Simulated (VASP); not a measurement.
# BaTiO3: excitons from the Bethe-Salpeter equation, part 2 of 4

What does the electron-hole attraction do to the spectrum of BaTiO3? The cell has space group P4mm. The start is a cell from a database of measured crystal structures.

VASP 6.6.1, plane waves and PAW; the level of theory is named at each step.

Still holding for the runs below: This run has no spin polarisation, although Ti can carry a moment.

So far. Step 2 (Ground state): The cell has a gap of 2.18 eV on this mesh and a pressure of -3.9 GPa, which holds the misfit of the given cell and coordinates with this functional, and any error of cutoff, mesh and data sets. Spin-orbit coupling is left out, which can shift or reorder these edges. Forces of up to 0.40 eV/Å remain in these settings. Step 3 (Empty bands): WAVECAR now holds 152 bands for 40 electrons.

The database entry behind the starting cell differs from later determinations by our own check (c/a about 0.6 % short), so it need not match the best structure at ambient conditions.

## 4. G0W0

This step: G0W0 on r2SCAN, no spin polarisation; plane waves and PAW (Ba_sv_GW, Ti_sv_GW, O_GW) (VASP 6.6.1).

One pass of GW corrects the levels to first order, with G and W from the starting orbitals. LWAVE keeps the quasiparticle levels in WAVECAR, and the W files hold the screened interaction for the next step.

Input file INCAR:

```
SYSTEM = BaTiO3
PREC = Accurate
ENCUT = 440
ISMEAR = 0
SIGMA = 0.01
LREAL = .FALSE.
METAGGA = R2SCAN
LASPH = .TRUE.
NBANDS = 152
ALGO = EVGW0
NELMGW = 1
ENCUTGW = 100
NOMEGA = 48
PRECFOCK = Fast
NBANDSGW = 32
LWAVE = .TRUE.
LCHARG = .FALSE.
```

Input file POSCAR:

```
BaTiO3
1.0
    3.9998000000      0.0000000000      0.0000000000
    0.0000000000      3.9998000000      0.0000000000
    0.0000000000      0.0000000000      4.0180000000
Ba Ti O
1 1 3
Direct
    0.0000000000      0.0000000000      0.0000000000
    0.5000000000      0.5000000000      0.4900000000
    0.5000000000      0.5000000000      0.0190000000
    0.5000000000      0.0000000000      0.5170000000
    0.0000000000      0.5000000000      0.5170000000
```

Input file KPOINTS:

```
Automatic mesh
0
Gamma
6 6 6
0 0 0
```

Potentials, in the order of the species: Ba_sv_GW, Ti_sv_GW and O_GW (PBE family, release 64).

Command:

```sh
$ mpirun -np 8 vasp_std
```

What it wrote:

```text
[banner, memory and clock lines left out]
running    8 mpi-ranks, on    1 nodes
 distrk:  each k-point on    8 cores,    1 groups
 distr:  one band on    1 cores,    8 groups

 POSCAR found type information on POSCAR BaTiO
 POSCAR found :  3 types and       5 ions
 [... a notice as in an earlier step ...]

 [... a notice as in an earlier step ...]

|                                                                             |
|           W    W    AA    RRRRR   N    N  II  N    N   GGGG   !!!           |
|           W    W   A  A   R    R  NN   N  II  NN   N  G    G  !!!           |
|           W    W  A    A  R    R  N N  N  II  N N  N  G       !!!           |
|           W WW W  AAAAAA  RRRRR   N  N N  II  N  N N  G  GGG   !            |
|           WW  WW  A    A  R   R   N   NN  II  N   NN  G    G                |
|           W    W  A    A  R    R  N    N  II  N    N   GGGG   !!!           |
|                                                                             |
|     The default for ENCUTGWSOFT is different in this version of VASP.       |
|     please manually set ENCUTGWSOFT =100 in the INCAR file.                 |
|                                                                             |

 LDA part: xc-table for (None), standard interpolation
 found WAVECAR, reading the header
 POSCAR, INCAR and KPOINTS ok, starting setup
 FFT: planning ... GRIDC
 FFT: planning ... GRID_SOFT
 FFT: planning ... GRID
 reading WAVECAR
 the WAVECAR file was read successfully
 initial charge from wavefunction
 available memory per node:     75.48 GB, setting MAXMEM to     77291

 The Fermi energy was updated, please check that it is located mid-gap
 values below the HOMO (VB) or above the LUMO (CB) will cause erroneous energies
 E-fermi :   6.1927

 calculate exact exchange contribution
 the WAVEDER file was read successfully
energies w=
    0.000    0.000    0.961    0.000    1.919    0.000    2.868    0.000
    3.807    0.000    4.733    0.000    5.643    0.000    6.537    0.000
    7.415    0.000    8.276    0.000    9.122    0.000    9.955    0.000
   10.775    0.000   11.586    0.000   12.389    0.000   13.187    0.000
   13.985    0.000   14.783    0.000   15.587    0.000   16.400    0.000
   17.225    0.000   18.069    0.000   18.934    0.000   19.826    0.000
   20.753    0.000   21.721    0.000   22.738    0.000   23.813    0.000
   24.959    0.000   26.188    0.000   27.516    0.000   28.965    0.000
   30.558    0.000   32.326    0.000   34.309    0.000   36.558    0.000
   39.140    0.000   42.148    0.000   45.704    0.000   49.985    0.000
   55.248    0.000   61.884    0.000   70.514    0.000   82.190    0.000
   98.852    0.000  124.500    0.000  168.936    0.000  264.269    0.000
 responsefunction array rank=     152
 LDA part: xc-table for (None), standard interpolation

 min. memory requirement per mpi rank    618.2 MB, per node   4945.4 MB

 allocating   6 responsefunctions rank=   152
 shmem allocating  48 responsefunctions rank=   152
 response function shared by NCSHMEM nodes    1
 Doing            6  frequencies on each core in blocks of           48
NQ=   1    0.0000    0.0000    0.0000,
|.........|.........|.........|.........|.........|.........|.........|.........
 performed       1529000 updates of chi_q(r,r)
 total number of BLAS operations        264.43 Gflops
NQ=   2    0.1667    0.0000    0.0000,
|.........|.........|.........|.........|.........|.........|.........|.........
 performed       3992000 updates of chi_q(r,r)
 total number of BLAS operations        713.78 Gflops
NQ=   3    0.3333    0.0000    0.0000,
|.........|.........|.........|.........|.........|.........|.........|.........
 performed       6455000 updates of chi_q(r,r)
 total number of BLAS operations       1157.21 Gflops
NQ=   4    0.5000    0.0000    0.0000,
|.........|.........|.........|.........|.........|.........|.........|.........
 performed       8295000 updates of chi_q(r,r)
 total number of BLAS operations       1488.57 Gflops
NQ=   5    0.1667    0.1667    0.0000,
|.........|.........|.........|.........|.........|.........|.........|.........
 performed      10758000 updates of chi_q(r,r)
 total number of BLAS operations       1926.11 Gflops
NQ=   6    0.3333    0.1667    0.0000,
|.........|.........|.........|.........|.........|.........|.........|.........
 performed      13377000 updates of chi_q(r,r)
 total number of BLAS operations       2360.59 Gflops
NQ=   7    0.5000    0.1667    0.0000,
|.........|.........|.........|.........|.........|.........|.........|.........
 performed      15840000 updates of chi_q(r,r)
 total number of BLAS operations       2780.69 Gflops
NQ=   8    0.3333    0.3333    0.0000,
|.........|.........|.........|.........|.........|.........|.........|.........
 performed      18303000 updates of chi_q(r,r)
 total number of BLAS operations       3166.96 Gflops
NQ=   9    0.5000    0.3333    0.0000,
|.........|.........|.........|.........|.........|.........|.........|.........
 performed      20766000 updates of chi_q(r,r)
 total number of BLAS operations       3575.62 Gflops
NQ=  10    0.5000    0.5000    0.0000,
|.........|.........|.........|.........|.........|.........|.........|.........
 performed      22295000 updates of chi_q(r,r)
 total number of BLAS operations       3858.34 Gflops
NQ=  11    0.0000    0.0000    0.1667,
|.........|.........|.........|.........|.........|.........|.........|.........
 performed      24019000 updates of chi_q(r,r)
 total number of BLAS operations       4156.40 Gflops
NQ=  12    0.1667    0.0000    0.1667,
|.........|.........|.........|.........|.........|.........|.........|.........
 performed      27027000 updates of chi_q(r,r)
 total number of BLAS operations       4697.89 Gflops
NQ=  13    0.3333    0.0000    0.1667,
|.........|.........|.........|.........|.........|.........|.........|.........
 performed      30035000 updates of chi_q(r,r)
 total number of BLAS operations       5196.92 Gflops
NQ=  14    0.5000    0.0000    0.1667,
|.........|.........|.........|.........|.........|.........|.........|.........
 performed      32226000 updates of chi_q(r,r)
 total number of BLAS operations       5570.57 Gflops
NQ=  15    0.1667    0.1667    0.1667,
|.........|.........|.........|.........|.........|.........|.........|.........
 performed      35234000 updates of chi_q(r,r)
 total number of BLAS operations       6055.83 Gflops
NQ=  16    0.3333    0.1667    0.1667,
|.........|.........|.........|.........|.........|.........|.........|.........
 performed      38475000 updates of chi_q(r,r)
 total number of BLAS operations       6593.60 Gflops
NQ=  17    0.5000    0.1667    0.1667,
|.........|.........|.........|.........|.........|.........|.........|.........
 performed      41483000 updates of chi_q(r,r)
 total number of BLAS operations       7092.63 Gflops
NQ=  18    0.3333    0.3333    0.1667,
|.........|.........|.........|.........|.........|.........|.........|.........
 performed      44491000 updates of chi_q(r,r)
 total number of BLAS operations       7626.92 Gflops
NQ=  19    0.5000    0.3333    0.1667,
|.........|.........|.........|.........|.........|.........|.........|.........
 performed      47499000 updates of chi_q(r,r)
 total number of BLAS operations       8139.91 Gflops
NQ=  20    0.5000    0.5000    0.1667,
|.........|.........|.........|.........|.........|.........|.........|.........
 performed      49223000 updates of chi_q(r,r)
 total number of BLAS operations       8458.59 Gflops
NQ=  21    0.0000    0.0000    0.3333,
|.........|.........|.........|.........|.........|.........|.........|.........
 performed      50947000 updates of chi_q(r,r)
 total number of BLAS operations       8768.94 Gflops
NQ=  22    0.1667    0.0000    0.3333,
|.........|.........|.........|.........|.........|.........|.........|.........
 performed      53955000 updates of chi_q(r,r)
 total number of BLAS operations       9267.98 Gflops
NQ=  23    0.3333    0.0000    0.3333,
|.........|.........|.........|.........|.........|.........|.........|.........
 performed      56963000 updates of chi_q(r,r)
 total number of BLAS operations       9739.67 Gflops
NQ=  24    0.5000    0.0000    0.3333,
|.........|.........|.........|.........|.........|.........|.........|.........
 performed      59154000 updates of chi_q(r,r)
 total number of BLAS operations      10103.15 Gflops
NQ=  25    0.1667    0.1667    0.3333,
|.........|.........|.........|.........|.........|.........|.........|.........
 performed      62162000 updates of chi_q(r,r)
 total number of BLAS operations      10602.18 Gflops
NQ=  26    0.3333    0.1667    0.3333,
|.........|.........|.........|.........|.........|.........|.........|.........
 performed      65403000 updates of chi_q(r,r)
 total number of BLAS operations      11177.94 Gflops
NQ=  27    0.5000    0.1667    0.3333,
|.........|.........|.........|.........|.........|.........|.........|.........
 performed      68411000 updates of chi_q(r,r)
 total number of BLAS operations      11676.97 Gflops
NQ=  28    0.3333    0.3333    0.3333,
|.........|.........|.........|.........|.........|.........|.........|.........
 performed      71419000 updates of chi_q(r,r)
 total number of BLAS operations      12189.96 Gflops
NQ=  29    0.5000    0.3333    0.3333,
|.........|.........|.........|.........|.........|.........|.........|.........
 performed      74427000 updates of chi_q(r,r)
 total number of BLAS operations      12702.96 Gflops
NQ=  30    0.5000    0.5000    0.3333,
|.........|.........|.........|.........|.........|.........|.........|.........
 performed      76151000 updates of chi_q(r,r)
 total number of BLAS operations      13005.08 Gflops
NQ=  31    0.0000    0.0000    0.5000,
|.........|.........|.........|.........|.........|.........|.........|.........
 performed      77680000 updates of chi_q(r,r)
 total number of BLAS operations      13280.41 Gflops
NQ=  32    0.1667    0.0000    0.5000,
|.........|.........|.........|.........|.........|.........|.........|.........
 performed      80143000 updates of chi_q(r,r)
 total number of BLAS operations      13700.51 Gflops
NQ=  33    0.3333    0.0000    0.5000,
|.........|.........|.........|.........|.........|.........|.........|.........
 performed      82606000 updates of chi_q(r,r)
 total number of BLAS operations      14109.17 Gflops
NQ=  34    0.5000    0.0000    0.5000,
|.........|.........|.........|.........|.........|.........|.........|.........
 performed      84446000 updates of chi_q(r,r)
 total number of BLAS operations      14449.43 Gflops
NQ=  35    0.1667    0.1667    0.5000,
|.........|.........|.........|.........|.........|.........|.........|.........
 performed      86909000 updates of chi_q(r,r)
 total number of BLAS operations      14858.09 Gflops
NQ=  36    0.3333    0.1667    0.5000,
|.........|.........|.........|.........|.........|.........|.........|.........
 performed      89528000 updates of chi_q(r,r)
 total number of BLAS operations      15292.57 Gflops
NQ=  37    0.5000    0.1667    0.5000,
|.........|.........|.........|.........|.........|.........|.........|.........
 performed      91991000 updates of chi_q(r,r)
 total number of BLAS operations      15747.90 Gflops
NQ=  38    0.3333    0.3333    0.5000,
|.........|.........|.........|.........|.........|.........|.........|.........
 performed      94454000 updates of chi_q(r,r)
 total number of BLAS operations      16168.00 Gflops
NQ=  39    0.5000    0.3333    0.5000,
|.........|.........|.........|.........|.........|.........|.........|.........
 performed      96917000 updates of chi_q(r,r)
 total number of BLAS operations      16599.68 Gflops
NQ=  40    0.5000    0.5000    0.5000,
|.........|.........|.........|.........|.........|.........|.........|.........
 performed      98446000 updates of chi_q(r,r)
 total number of BLAS operations      16826.01 Gflops
 resolving degeneracies of screened two electron integrals

 calculate QP shifts <psi_nk| G(iteration)W_0 |psi_nk>: iteration 1
 writing wavefunctions
 entering main loop
```

Run time: 14 min. Hardware: 8 MPI ranks of Intel Xeon 6975P-C (Granite Rapids), shared host; peak memory 4.2 GiB; 1.9 h of CPU time.

OUTCAR, selected parts (step 4):

```text
The static configuration has the point symmetry C_4v.

 Found     40 irreducible k-points:

   k-points           NKPTS =     40   k-points in BZ     NKDIM =    216   number of bands    NBANDS=    152

   NELECT =      40.0000    total number of electrons

 E-fermi :   6.1927

 QP shifts <psi_nk| G(iteration)W_0 |psi_nk>: iteration 1
 for sc-GW calculations column KS-energies equals QP-energies in previous step
 and V_xc(KS)=  KS-energies - (<T + V_ion + V_H > + <T+V_H+V_ion>^1  + <V_x>^1)
 k-point   1 :       0.0000    0.0000    0.0000
  band No.  KS-energies  QP-energies   sigma(KS)   V_xc(KS)     V^pw_x(r,r')   Z            occupation Imag(sigma)
    ...
     17       3.9148       3.8703     -19.0487     -18.9878     -23.7915       0.7305       2.0000       0.4426
     18       4.8145       4.9014     -20.2691     -20.3858     -24.6656       0.7451       2.0000       0.3512
     19       4.8394       4.9019     -20.1674     -20.2512     -24.4522       0.7454       2.0000       0.3432
     20       4.8394       4.9019     -20.1674     -20.2512     -24.4522       0.7454       2.0000       0.3432
     21       7.2826       8.6479     -16.2310     -18.0701     -10.5992       0.7423       0.0000      -0.3722
     22       7.4851       8.8720     -16.4126     -18.2785     -11.0301       0.7433       0.0000      -0.3635
     23       7.4851       8.8720     -16.4126     -18.2785     -11.0301       0.7433       0.0000      -0.3635
     24       9.4009      11.2283     -18.9392     -21.4246     -13.4421       0.7352       0.0000      -0.3851
    ...

 k-point   2 :       0.1667    0.0000    0.0000
  band No.  KS-energies  QP-energies   sigma(KS)   V_xc(KS)     V^pw_x(r,r')   Z            occupation Imag(sigma)
    ...
     17       3.7460       3.6587     -18.7094     -18.5902     -23.3841       0.7327       2.0000       0.4506
     18       4.2819       4.2688     -19.5995     -19.5818     -24.0426       0.7396       2.0000       0.3889
     19       4.6263       4.6778     -20.0042     -20.0732     -24.1533       0.7460       2.0000       0.3419
     20       4.7074       4.7826     -20.1667     -20.2675     -24.5496       0.7455       2.0000       0.3536
     21       7.5059       8.8999     -16.4746     -18.3532     -11.0613       0.7420       0.0000      -0.3665
     22       7.7728       9.1839     -16.9044     -18.8278     -11.3954       0.7336       0.0000      -0.3873
     23       7.8265       9.2611     -16.8814     -18.8317     -11.4241       0.7356       0.0000      -0.3821
     24       9.4753      11.2895     -18.8689     -21.3345     -13.4231       0.7358       0.0000      -0.3851
    ...

 k-point   3 :       0.3333    0.0000    0.0000
  band No.  KS-energies  QP-energies   sigma(KS)   V_xc(KS)     V^pw_x(r,r')   Z            occupation Imag(sigma)
    ...
     17       3.3927       3.2311     -18.1151     -17.8951     -22.7325       0.7345       2.0000       0.4796
     18       3.5956       3.4784     -18.7021     -18.5427     -23.3055       0.7356       2.0000       0.4565
     19       4.3043       4.3241     -19.9673     -19.9938     -24.2116       0.7445       2.0000       0.3562
     20       4.3924       4.4427     -20.0844     -20.1519     -24.5182       0.7441       2.0000       0.3667
     21       7.5611       8.9812     -16.6070     -18.5265     -11.0816       0.7399       0.0000      -0.3762
     22       8.5846      10.0824     -17.8349     -19.9224     -12.0916       0.7175       0.0000      -0.4547
     23       8.5961      10.1113     -17.7925     -19.8979     -12.1144       0.7197       0.0000      -0.4449
     24       9.4730      11.2861     -18.8650     -21.3294     -13.4080       0.7357       0.0000      -0.3866
    ...

[... 7 parts as in an earlier step ...]

[... 5 further parts left out ...]
```

This step gave:

- quasiparticle gap on the mesh: 3.497 eV
- smallest direct quasiparticle gap on the mesh: 3.746 eV
- gap of the starting orbitals on the mesh: 2.180 eV

GW takes the gap from 2.180 to 3.497 eV. Spin-orbit coupling is left out. The value holds for 152 bands, ENCUTGW = 100 eV and this mesh, and isn't shown to be converged in them.

## A fault in the set-up: too few frequencies

VASP gave no warning about it, but the frequency grid of the run of step 4 is coarse. The input set NOMEGA = 48 and nothing else about the grid, which reaches 264 eV with a spacing of 0.82 eV near 10 eV. A coarse grid also brings a wide broadening, because the default CSHIFT goes as OMEGAMAX/NOMEGA, and that shifts the quasiparticle levels.

The cure is more frequencies, with the end of the grid's dense part (OMEGAMAX) set by hand. CSHIFT is fixed as well, or the broadening would change with every grid. After a fresh ground state and empty bands, the GW step runs with these changes:

```diff
-NOMEGA = 48
+NOMEGA = 384
+KPAR = 2
+MAXMEM = 1400
+OMEGAMAX = 30
+CSHIFT = 0.2
```

MAXMEM only caps each rank's memory and KPAR shares the k points among the ranks. One finer run alone wouldn't show convergence, so it is part of a series:

| run | NOMEGA | OMEGAMAX (eV) | CSHIFT (eV) | spacing near 10 eV (eV) | gap (eV) | wall time |
| --- | --- | --- | --- | --- | --- | --- |
| first run | 48 | default | default | 0.82 | 3.497 | 14 min |
| the same again | 48 | default | default | 0.82 | 3.497 | 14 min |
| test | 192 | 30 | 0.4 | 0.30 | 3.280 | 18 min |
| test | 192 | 30 | 0.2 | 0.30 | 3.255 | 17 min |
| rerun | 384 | 30 | 0.2 | 0.15 | 3.251 | 19 min |

Doubling the grid from 192 to 384 points moves the gap by 4 meV. Halving the broadening from 0.4 to 0.2 eV moves it by 25 meV. That leaves about 0.03 eV of doubt from the frequency integration. The first run was on 8 MPI ranks of Intel Xeon 6975P-C (Granite Rapids), shared host. The new runs used another build of VASP 6.6.1, on 16 MPI ranks of AMD EPYC (Zen 4) in a virtual machine, shared host.

The quasiparticle gap on this mesh is 3.25 eV, not 3.50 eV: the first grid put it 0.25 eV (8 %) too high. The GW correction to the starting gap is +1.07 eV in place of +1.32 eV. The smallest direct gap goes from 3.75 to 3.51 eV. Any other number above that rests on the quasiparticle levels is still that of the coarse grid. Convergence in the bands, the response cutoff and the k mesh is a separate matter, which this test doesn't settle.

(Continued in part 3 of 4.)

[Lines on the potential files, build, host, timing and source positions are cut from VASP's logs without a mark.]

[Logs are printed without paths, hosts, clocks, repeated set-up lines and the standing remarks that a program may print on its own settings, such as how far it seeks lower states.]

[Hosts, paths, dates, database ids (printed as entryN), source tags and the programs' standing remarks are cut or masked in the printed files.]

[Pressures printed for these runs are not shown converged in the cutoff: they can be off by several GPa and have the wrong sign.]
